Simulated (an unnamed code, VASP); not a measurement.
# Cross-check of C between VASP and the unnamed code, part 2 of 2

Wanted: the spread between two codes on one cell, functional and k mesh. The cell is taken from a series of runs on this material, whose earlier steps may have relaxed, scaled, displaced or heated it; both programs get it as it stands.

VASP 6.6.1 and the unnamed code.

So far: The structure; VASP: zone-centre phonons, PBEsol, pair 1.

**3. The unnamed code: zone-centre phonons, PBEsol, pair 1**

Level of this step: the unnamed code beside VASP: Kohn-Sham DFT, plane waves, PBEsol (unnamed code).

The unnamed code runs on its PAW soft_1 files.

The same cell, functional, mesh and smearing now go to the unnamed code, which takes its cutoff from its data sets.

input.yaml reads:

```yaml
crystal:
  lattice:
    - [2.458648963, 0.0, 0.0]
    - [-1.2293244815, 2.1079599363, 0.0]
    - [0.0, 0.0, 23.8]
  atoms:
    - { symbol: C, position: [0.3330665394, 0.6661330788, 0.4201680672] }
    - { symbol: C, position: [0.6669334606, 0.3338669212, 0.4201680672] }
  periodic: [true, true, false]
kpoints:
  mp_grid: { grid: [24, 24, 1] }
hamiltonian:
  xc: pbesol
  pseudopotentials: { kind: paw, paw: { folder: soft_1 }, xc_functional: pbe }
scf:
  occupations: { method: methfessel_paxton, width: 0.2 }
output:
  eigenvalues: true
phonons:
  method: dfpt
```

The run is started by

```bash
$ dft run input.yaml --threads 4 --pin off --max-ram 16384MiB --backend cpu --events-out ev --progress --plain --runs-dir out
```

Numbers of over 12 decimals in the logs are rounded to 6 here.

The program printed:

```text
Warning: crystal.symmetry: narrowed to the stabiliser of the run's FFT grids — unitary ops 8 → 4. A phonons.method: dfpt run fills in the rows of the dynamical matrix that it does not solve by its symmetry operations, which is exact only for operations that map its FFT grids onto themselves: filled in by any other, the frequencies could depend on the order in which like atoms are typed, or, by more than the grids' own error, on where the crystal sits among the grids' points. Excluded: 4 operations. The run can therefore solve more perturbations, solve them on more k-points, or both, and cost more. [rest of the remark cut]
Engine: dft, aarch64-unknown-linux-gnu
Pseudopotentials: kind: paw
Pseudopotential: C, paw, valence charge 4, recommended cutoff 420 eV (normal), soft_1/C.paw
Functional definition: PBEsol
  exchange = pbesol_x
[... 18 lines left out ...]
SCF iter   5: F=—  HF=-493.372068 eV  |F-HF|=—  |Δ(HF+E_count)|=   4.58e-6  S|Δr|=    0.00e0  Δρ=1.48e-5  dr2=3.22e-7  ethr=1.08e-7  ⟨swp⟩=3.2  Hψ=2235  notcnv=0
SCF iter   6: F=—  HF=-493.372068 eV  |F-HF|=—  |Δ(HF+E_count)|=   3.06e-7  S|Δr|=    0.00e0  Δρ=1.21e-6  dr2=1.11e-9  ethr=4.02e-9  ⟨swp⟩=2.8  Hψ=2199  notcnv=0
SCF iter   7: F=—  HF=-493.372068 eV  |F-HF|=—  |Δ(HF+E_count)|=   2.23e-9  S|Δr|=    0.00e0  Δρ=2.16e-7  dr2=3.50e-11  ethr=1.39e-11  ⟨swp⟩=3.4  Hψ=2544  notcnv=0
SCF iter   8: F=-493.372068 eV  HF=-493.372068 eV  |F-HF|=2.39e-12  |Δ(HF+E_count)|=  1.62e-10  S|Δr|=    0.00e0  Δρ=3.82e-8  dr2=2.27e-12  ethr=1.00e-12  ⟨swp⟩=13.1  Hψ=12903  notcnv=0
SCF 1 converged in 8 iterations: F = -493.372068 eV  dr2 = 2.27e-12
  greatest PAW one-centre occupation: 0.676 electrons in one spin orbital (limit 2), on the C atom at site 1 (counted from 0), in its partial waves of l = 0
DFPT response loops at Γ: preconditioner auto → none (partly filled bands, converged f_vac=0.822); β = 0.50; Broyden in place of MSR1
SCF converged after 8 iterations
Stability not checked: this state was not tested for a lower state beside it, because cold or Methfessel-Paxton smearing, or corrected tetrahedra, fill the levels in a way that the test cannot read (fill_not_monotonic; see scf.lower_state_search)
Free energy (F): -493.372068 eV
Harris-Foulkes:  -493.372068 eV  (|F-HF|=2.39e-12)
Internal energy: -493.371750 eV  (E = F + TS)
E sigma→0 (E₀):  -493.371989 eV
Entropy (-TS):   -0.000317 eV (-0.159 meV/atom)
Fermi energy:    -4.262472 eV
Step filling:    the computed levels leave a gap of 0.1029 eV = 0.5 smearing widths at the electron count; against every level under it full and every level over it empty, smearing changes F+E_penalty+E_count by -0.111 meV and its σ→0 estimate by -0.032 meV
--- Per-component energies (eV) ---
  E_band       = -107.859970
  E_kinetic    = 177.828129
  E_local      = -6227.292449  (includes V_loc(G=0)·N_el)
  E_nonlocal   = 47.269632
  E_hartree    = 3012.878357
  E_xc         = -93.327272
  E_vxc        = -115.365616  (∫ρ·V_xc dr)
  E_paw        = -192.541235  (= ΣΔE_a)
  E_vpaw       = -16.056457  (= ΣTr[D̂ρ^β])
  E_aug_tail   = 0.000029  (compensation charges beyond the density's cutoff)
  E_ewald      = 2781.770857
  E_core_change = 0.042201  (= ΣΔE_core)
  E_smearing   = -0.000317  (= −TS)
  E_closure    = 0.000000  (closes the sum)
  Σ components = -493.372068   (vs F -493.372068, Δ=0.00e0)
--- Band table (eV; the first three rows and the last of 157) ---
  k-point 0: bands = ["-23.9430", "-12.0781", "-7.3120", "-7.2003", "-0.9309 (-0.9312°)", "-0.1532 (-0.1727°)", "0.4931", "0.7687"]
  k-point 1: bands = ["-23.9009", "-12.0273", "-7.4069", "-7.3682", "-0.8739 (-0.8742°)", "-0.0952 (-0.1146°)", "0.5516", "0.8269"]
  k-point 2: bands = ["-23.7749", "-11.8754", "-7.8480", "-7.6717", "-0.7028 (-0.7031°)", "0.0789 (0.0598°)", "0.7268", "1.0016"]
  k-point 156: bands = ["-19.6395", "-14.7469", "-13.3664", "-7.1198", "-1.3603", "5.0475 (5.0474°)", "5.7326", "6.6693"]
  ° read free of the cell's end (the report's vacuum.weakly_bound_levels)
--- Phonons (Γ-DFPT): 3 representative perturbations + reference, on 157 of 576 k-points (Σ response iterations 14) ---
  ASR residual: 5.067e-5 → 0.000e0 eV/Å²; symmetrization residual: 1.798e-7 eV/Å²
  The last average, over the group as it would stand without the narrowing to the FFT grids, took up to 7.105e-15 eV/Å² of the zone centre's force constants
  ASR residual per site (eV/Å²): 5.07e-5 5.07e-5
  Γ frequencies (cm⁻¹): 0.00 0.00 0.00 876.30 1577.32 1594.37
  non-analytic LO–TO correction: not included (Born effective charges unavailable; polar crystals: no LO–TO splitting at Γ)
```

The job ended after 17 s (4 threads of Arm Neoverse V1, shared host; peak memory 0.7 GiB).

In the SCF lines HF is the Harris–Foulkes energy and dr2 the Hartree energy of the density residual, in eV; the loop may stop once dr2 is under the threshold and the program's other checks hold. Hψ counts applications of the Hamiltonian.

**4. Comparison**

Known differences besides the potentials themselves: the unnamed code cuts the interaction across the vacuum, VASP repeats the sheet with a dipole correction (LDIPOL); the cutoff is 420 eV in the unnamed code and 600 eV in VASP; the unnamed code makes its cores anew for this functional, VASP keeps those of its PBE data sets. Total energies have different zeros and are not compared.

The two programs side by side:

```tsv
quantity	unnamed code	VASP	difference
optical mode 1 (cm⁻¹)	876.3	874.0	+0.27 %
optical mode 2 (cm⁻¹)	1577.3	1580.4	-0.19 %
optical mode 3 (cm⁻¹)	1594.4	1596.2	-0.12 %
```

Modes are paired by rising frequency, not by their patterns, so a pair may set unlike modes beside each other; they are those without the splitting of longitudinal modes. Where the cell holds vacuum, a pressure given here is an average over it and none of the material.

**5. VASP: zone-centre phonons, PBEsol, pair 2**

Second derivatives magnify differences that forces hide, and they need a tight electronic threshold.

INCAR reads:

```
SYSTEM = C
PREC = Accurate
ENCUT = 600
EDIFF = 1E-08
NELM = 120
ISMEAR = 1
SIGMA = 0.2
LREAL = .FALSE.
ALGO = Normal
GGA = PS
NBANDS = 10
LORBIT = 11
LWAVE = .FALSE.
LCHARG = .FALSE.
ISIF = 2
LDIPOL = .TRUE.
IDIPOL = 3
DIPOL = 0.5 0.5 0.42
LVHAR = .TRUE.
IBRION = 8
LASPH = .TRUE.
GGA_COMPAT = .FALSE.
EFERMI = MIDGAP
NELMDL = -8
KPAR = 2
```

POSCAR reads:

```
C
1.0
    2.4832354526      0.0000000000      0.0000000000
   -1.2416177263      2.1292524609      0.0000000000
    0.0000000000      0.0000000000     23.8000000000
C
2
Direct
    0.3331092996      0.6662185992      0.4201680672
    0.6668907004      0.3337814008      0.4201680672
```

KPOINTS reads:

```
Automatic mesh
0
Gamma
24 24 1
0 0 0
```

PAW data sets: C (PBE family, release 64).

The run is started by

```bash
$ mpirun -np 2 vasp_std
```

The program printed:

```text
[banner, memory and clock lines left out]
running    2 mpi-ranks, on    1 nodes
[...]
[... a notice as in an earlier step ...]

 LDA part: xc-table for (Slater+PW92), standard interpolation
 POSCAR, INCAR and KPOINTS ok, starting setup
[...]
entering main loop
       N       E                     dE             d eps       ncg     rms          rms(c)
DAV:   1     0.651656977901E+02    0.65166E+02   -0.33720E+03  3148   0.636E+02
DAV:   2    -0.141067304666E+02   -0.79272E+02   -0.65226E+02  4438   0.121E+02
DAV:   3    -0.204513071785E+02   -0.63446E+01   -0.62813E+01  4620   0.486E+01
DAV:   4    -0.205135328393E+02   -0.62226E-01   -0.62202E-01  5032   0.515E+00
[...]
DAV:  23    -0.192835195079E+02   -0.11758E-06   -0.60257E-10  4098   0.125E-04    0.271E-05
DAV:  24    -0.192835195575E+02   -0.49557E-07   -0.42433E-10  3524   0.880E-05    0.994E-06
DAV:  25    -0.192835195624E+02   -0.49361E-08   -0.17015E-11  4100   0.236E-05
   1 F= -.19283520E+02 E0= -.19283414E+02  d E =-.315317E-03
[...]
RMM:  20    -0.118337133392E+00    0.64968E-09   -0.81488E-07  6737   0.243E-04    0.170E-07
RMM:  21    -0.118337133532E+00   -0.14043E-09   -0.84894E-07  6704   0.243E-04    0.125E-07
RMM:  22    -0.118337134348E+00   -0.81603E-09   -0.81474E-07  6660   0.242E-04    0.892E-08
 first order change of Fermi-energy   0.44795E-01
 force on displaced ion       1 direction 2 :  -0.000 -52.294   0.000
 Linear response progress:
  Degree of freedom:   3/  3
       N       E                     dE             d eps       ncg     rms          rms(c)
RMM:   1    -0.140420637348E+00   -0.14042E+00    0.11168E-02  7188   0.174E+00
RMM:   2    -0.140193761952E+00    0.22688E-03   -0.14812E-03  6083   0.253E-01    0.168E-01
RMM:   3    -0.140001279714E+00    0.19248E-03   -0.93363E-05  5302   0.711E-02    0.973E-02
RMM:   4    -0.140192879854E+00   -0.19160E-03   -0.14357E-04  6516   0.794E-02    0.862E-03
[...]
RMM:  19    -0.140502626412E+00   -0.28226E-07   -0.47339E-07  6812   0.109E-04    0.553E-07
RMM:  20    -0.140502672905E+00   -0.46493E-07    0.14862E-07  6506   0.111E-04    0.258E-07
RMM:  21    -0.140502676853E+00   -0.39482E-08    0.12579E-08  6612   0.108E-04    0.105E-07
 first order change of Fermi-energy   0.11199E+00
 force on displaced ion       1 direction 3 :  -0.000   0.000 -16.952
 Linear response finished
```

From OUTCAR (step 5):

```text
  Total       -1.0709647     -0.1535102     -0.0354232      0.0000000      0.0000000      0.0000000
  in kB      -13.6352696     -1.9544551     -0.4510004      0.0000000      0.0000000      0.0000000
  external PRESSURE =      -5.3469084 kB  Pullay stress =       0.0000000 kB

 POSITION                                       TOTAL-FORCE (eV/Angst)
 -----------------------------------------------------------------------------------
     -0.00000      1.41855     10.00000         0.000000     -0.002417      0.000000
      1.24162      0.71070     10.00000        -0.000000      0.002417      0.000000
 -----------------------------------------------------------------------------------
    total drift:                                0.000000     -0.000000      0.000002

[... 1 part as in an earlier step ...]

[... 1 further part left out ...]
```

**6. The unnamed code: zone-centre phonons, PBEsol, pair 2**

The same cell, functional, mesh and smearing now go to the unnamed code, which takes its cutoff from its data sets.

The cell is taken from a series of runs on this material, whose earlier steps may have relaxed, scaled, displaced or heated it; both programs get it as it stands.

input.yaml, the sections that differ from step 3:

```yaml
crystal:
  lattice:
    - [2.4832354526, 0.0, 0.0]
    - [-1.2416177263, 2.1292524609, 0.0]
    - [0.0, 0.0, 23.8]
  atoms:
    - { symbol: C, position: [0.3331092996, 0.6662185992, 0.4201680672] }
    - { symbol: C, position: [0.6668907004, 0.3337814008, 0.4201680672] }
  periodic: [true, true, false]
# kpoints, hamiltonian, scf, output, phonons: as in step 3
```

The run is started by

```bash
$ dft run input.yaml --threads 4 --pin off --max-ram 16384MiB --backend cpu --events-out ev --progress --plain --runs-dir out
```

The program printed:

```text
[...]
Crystal: 2 atoms, lattice volume = 125.841 Å³
Basis set: ecut = 420 eV, 2365 PW (Γ), exchange–correlation on 36×36×320 points (8 copies of the dense FFT grid, shifted against one another)
Bands: 8, of which v1, the nominal top of the filled ones, is band 4 counted from 1 (3 counted from 0)
Symmetry: 8 space group operations
[...]
Entropy (-TS):   -0.000316 eV (-0.158 meV/atom)
Fermi energy:    -4.348121 eV
[...]
--- Band table (eV; the first three rows and the last of 157) ---
[...]
° read free of the cell's end (the report's vacuum.weakly_bound_levels)
[...]
ASR residual: 4.751e-5 → 0.000e0 eV/Å²; symmetrization residual: 3.926e-8 eV/Å²
[...]
ASR residual per site (eV/Å²): 4.75e-5 4.75e-5
  Γ frequencies (cm⁻¹): 0.00 0.00 0.00 878.38 1517.97 1535.98
[...]
[key lines of the parts left out:]
SCF converged after 8 iterations
Free energy (F): -493.372264 eV
```

Elapsed: 17 s, on 4 threads of Arm Neoverse V1, shared host; peak memory 0.71 GiB.

**7. Differences**

Both answers:

```tsv
quantity	unnamed code	VASP	difference
optical mode 1 (cm⁻¹)	878.4	876.1	+0.26 %
optical mode 2 (cm⁻¹)	1518.0	1522.0	-0.27 %
optical mode 3 (cm⁻¹)	1536.0	1538.8	-0.18 %
```

Modes are paired by rising frequency, not by their patterns, so a pair may set unlike modes beside each other; they are those without the splitting of longitudinal modes. Where the cell holds vacuum, a pressure given here is an average over it and none of the material.

**8. The unnamed code: zone-centre phonons, PBEsol, pair 3**

Second derivatives magnify differences that forces hide, and they need a tight electronic threshold.

The cell is taken from a series of runs on this material, whose earlier steps may have relaxed, scaled, displaced or heated it; both programs get it as it stands.

input.yaml, the sections that differ from step 6:

```yaml
crystal:
  lattice:
    - [2.458648963, 0.0, 0.0]
    - [-1.2293244815, 2.1505449855, 0.0]
    - [0.0, 0.0, 23.8]
  atoms:
    - { symbol: C, position: [0.3335472015, 0.6670944029, 0.4201680672] }
    - { symbol: C, position: [0.6664527985, 0.3329055971, 0.4201680672] }
  periodic: [true, true, false]
# kpoints, hamiltonian, scf, output, phonons: as in step 6
```

The program printed:

```text
[...]
Crystal: 2 atoms, lattice volume = 125.841 Å³
Basis set: ecut = 420 eV, 2365 PW (Γ), exchange–correlation on 36×36×320 points (8 copies of the dense FFT grid, shifted against one another)
Bands: 8, of which v1, the nominal top of the filled ones, is band 4 counted from 1 (3 counted from 0)
Symmetry: 8 space group operations
[...]
Entropy (-TS):   -0.000316 eV (-0.158 meV/atom)
Fermi energy:    -4.348119 eV
[...]
--- Band table (eV; the first three rows and the last of 157) ---
[...]
° read free of the cell's end (the report's vacuum.weakly_bound_levels)
[...]
ASR residual: 7.031e-5 → 0.000e0 eV/Å²; symmetrization residual: 4.373e-7 eV/Å²
[...]
ASR residual per site (eV/Å²): 7.03e-5 7.03e-5
  Γ frequencies (cm⁻¹): 0.00 0.00 0.00 878.39 1520.85 1533.13
[...]
[key lines of the parts left out:]
SCF converged after 8 iterations
Free energy (F): -493.372253 eV
```

Run time: 16 s. Hardware: 4 threads of Arm Neoverse V1, shared host; peak memory 0.71 GiB.

**9. VASP: zone-centre phonons, PBEsol, pair 3**

The same cell, functional, mesh and smearing now go to VASP, with its own data sets.

INCAR is that of step 5.

POSCAR reads:

```
C
1.0
    2.4586489630      0.0000000000      0.0000000000
   -1.2293244815      2.1505449855      0.0000000000
    0.0000000000      0.0000000000     23.8000000000
C
2
Direct
    0.3335472015      0.6670944030      0.4201680672
    0.6664527986      0.3329055972      0.4201680672
```

KPOINTS is that of step 5.

The run is started by

```bash
$ mpirun -np 2 vasp_std
```

The program printed:

```text
[... set-up lines as in an earlier step ...]
 entering main loop
       N       E                     dE             d eps       ncg     rms          rms(c)
DAV:   1     0.634551374187E+02    0.63455E+02   -0.33835E+03  3148   0.635E+02
DAV:   2    -0.142388351910E+02   -0.77694E+02   -0.63885E+02  4434   0.121E+02
DAV:   3    -0.204437720469E+02   -0.62049E+01   -0.60552E+01  4624   0.483E+01
DAV:   4    -0.205129682595E+02   -0.69196E-01   -0.69081E-01  4884   0.515E+00
[...]
DAV:  23    -0.192835094611E+02   -0.12367E-06   -0.59723E-10  4136   0.129E-04    0.381E-05
DAV:  24    -0.192835095249E+02   -0.63802E-07   -0.58900E-10  3484   0.100E-04    0.101E-05
DAV:  25    -0.192835095297E+02   -0.48671E-08   -0.15502E-11  4166   0.219E-05
   1 F= -.19283510E+02 E0= -.19283404E+02  d E =-.315692E-03
 Linear response reoptimize wavefunctions to high precision
DAV:   1    -0.192835095327E+02   -0.29497E-08   -0.65110E-12  3264   0.252E-05
DAV:   2    -0.192835095327E+02    0.11823E-10    0.32844E-12  4812   0.102E-06
 Linear response DOF=           3
 Linear response progress:
[...]
RMM:  12    -0.118104871415E+00   -0.70151E-07    0.14066E-08  7049   0.576E-05    0.495E-06
RMM:  13    -0.118104844430E+00    0.26985E-07    0.76995E-08  7071   0.562E-05    0.157E-06
RMM:  14    -0.118104849561E+00   -0.51312E-08    0.30609E-08  7092   0.503E-05    0.113E-06
 first order change of Fermi-energy  -0.44876E-01
 force on displaced ion       1 direction 2 :   0.000 -51.291   0.000
 Linear response progress:
  Degree of freedom:   3/  3
       N       E                     dE             d eps       ncg     rms          rms(c)
RMM:   1    -0.140419298241E+00   -0.14042E+00    0.11182E-02  7184   0.174E+00
RMM:   2    -0.140193800861E+00    0.22550E-03   -0.14884E-03  6095   0.253E-01    0.168E-01
RMM:   3    -0.140001452900E+00    0.19235E-03   -0.93313E-05  5315   0.711E-02    0.973E-02
RMM:   4    -0.140193134281E+00   -0.19168E-03   -0.14363E-04  6497   0.794E-02    0.862E-03
[...]
RMM:  18    -0.140502862563E+00   -0.17079E-06    0.17050E-08  6576   0.617E-05    0.308E-07
RMM:  19    -0.140502874680E+00   -0.12117E-07    0.24273E-08  6720   0.522E-05    0.169E-07
RMM:  20    -0.140502879594E+00   -0.49143E-08    0.55321E-08  6598   0.519E-05    0.148E-07
 first order change of Fermi-energy   0.11212E+00
 force on displaced ion       1 direction 3 :  -0.000  -0.000 -16.952
 Linear response finished
```

Hardware: 2 MPI ranks of Intel Xeon 6975P-C (Granite Rapids), shared host.

Parts of OUTCAR (step 9):

```text
  Total       -0.1508983     -1.0735412     -0.0354268      0.0000000      0.0000000      0.0000000
  in kB       -1.9212018    -13.6680729     -0.4510462      0.0000000      0.0000000      0.0000000
  external PRESSURE =      -5.3467736 kB  Pullay stress =       0.0000000 kB

 POSITION                                       TOTAL-FORCE (eV/Angst)
 -----------------------------------------------------------------------------------
     -0.00000      1.43462     10.00000         0.000000      0.002493     -0.000000
      1.22932      0.71593     10.00000        -0.000000     -0.002493      0.000000
 -----------------------------------------------------------------------------------
    total drift:                                0.000000     -0.000000      0.000003

[... 1 part as in an earlier step ...]

[... 1 further part left out ...]
```

**10. Differences**

Compared:

```tsv
quantity	unnamed code	VASP	difference
optical mode 1 (cm⁻¹)	878.4	876.1	+0.26 %
optical mode 2 (cm⁻¹)	1520.8	1524.0	-0.20 %
optical mode 3 (cm⁻¹)	1533.1	1536.9	-0.25 %
```

Modes are paired by rising frequency, not by their patterns, so a pair may set unlike modes beside each other; they are those without the splitting of longitudinal modes. Where the cell holds vacuum, a pressure given here is an average over it and none of the material.

**11. Outcome**

```yaml
r_m_s_difference_of_the_optical_zone_centre_modes_each_program_s_sorted_by_frequency_zone_centre_phonons_pbesol_pair_1: 2.5 cm⁻¹
r_m_s_difference_of_the_optical_zone_centre_modes_each_program_s_sorted_by_frequency_zone_centre_phonons_pbesol_pair_2: 3.1 cm⁻¹
r_m_s_difference_of_the_optical_zone_centre_modes_each_program_s_sorted_by_frequency_zone_centre_phonons_pbesol_pair_3: 3.1 cm⁻¹
```

In words: The r.m.s. difference of the optical zone-centre modes, each program's sorted by frequency is 2.5 cm⁻¹ (zone-centre phonons, PBEsol, pair 1). 1 further pair of this series is not shown here. How closely two codes agree says nothing of how well the functional describes the real material.

**Rerun: the dipole correction in a response run**

The input of VASP's phonon run in step 5 combines linear response (IBRION = 8) with the dipole correction (LDIPOL). VASP doesn't warn of that, but in this version the combination can spoil the modes that move atoms along the normal.

The rerun leaves the dipole correction out. Changes to INCAR:

```diff
-LDIPOL = .TRUE.
-IDIPOL = 3
-DIPOL = 0.5 0.5 0.42
-LVHAR = .TRUE.
-KPAR = 2
+KPAR = 4
```

KPAR shares the k points among the ranks. The runs side by side:

| run | LDIPOL |
| --- | --- |
| first run | on |
| rerun | off |
| finite displacements | on |

The modes in cm⁻¹, with imaginary ones negative and each column sorted, so that a row need not be the same vibration throughout:

| no. | first run | rerun | finite displacements | unnamed code, unchanged |
| --- | --- | --- | --- | --- |
| 1 | 0.0 | 0.0 | 0.0 | 0.0 |
| 2 | 0.0 | 0.0 | 0.0 | 0.0 |
| 3 | 0.0 | 0.0 | 0.0 | 0.0 |
| 4 | 876.1 | 876.1 | 876.2 | 878.4 |
| 5 | 1522.0 | 1522.0 | 1525.2 | 1518.0 |
| 6 | 1538.8 | 1538.8 | 1542.2 | 1536.0 |

Finite displacements (IBRION = 6) are an independent check, and do work with the dipole correction. Row by row, the rerun and that check differ by at most 3.4 cm⁻¹. The first run was on 2 MPI ranks of Intel Xeon 6975P-C (Granite Rapids), shared host. The new runs used another build of VASP 6.6.1, on 4 MPI ranks of AMD EPYC (Zen 5) in a virtual machine, shared host.

Other runs of this study shared this setting, and were rerun too (modes are numbered from the lowest):

| run | quantity | first | rerun |
| --- | --- | --- | --- |
| PBEsol phonon run, first cell vector 2.459 Å | mode 4 (cm⁻¹) | 874.0 | 874.0 |
|  | mode 5 (cm⁻¹) | 1580.4 | 1580.4 |
| PBEsol phonon run, first cell vector 2.459 Å (step 9) | mode 4 (cm⁻¹) | 876.1 | 876.1 |
|  | mode 5 (cm⁻¹) | 1524.0 | 1524.0 |

Row by row, the first run and the rerun differ by at most 0.1 cm⁻¹. Row by row, the rerun and the unnamed code differ by at most 4.1 cm⁻¹. The other numbers above are still those of the first settings.

[Lines on the potential files, build, host, timing and source positions are cut from VASP's logs without a mark.]

[Logs are printed without paths, hosts, clocks, repeated set-up lines and the standing remarks that a program may print on its own settings, such as how far it seeks lower states.]

[Hosts, paths, dates, database ids (printed as entryN), source tags and the programs' standing remarks are cut or masked in the printed files.]

[VASP runs that did not converge can be left out without a line of their own.]
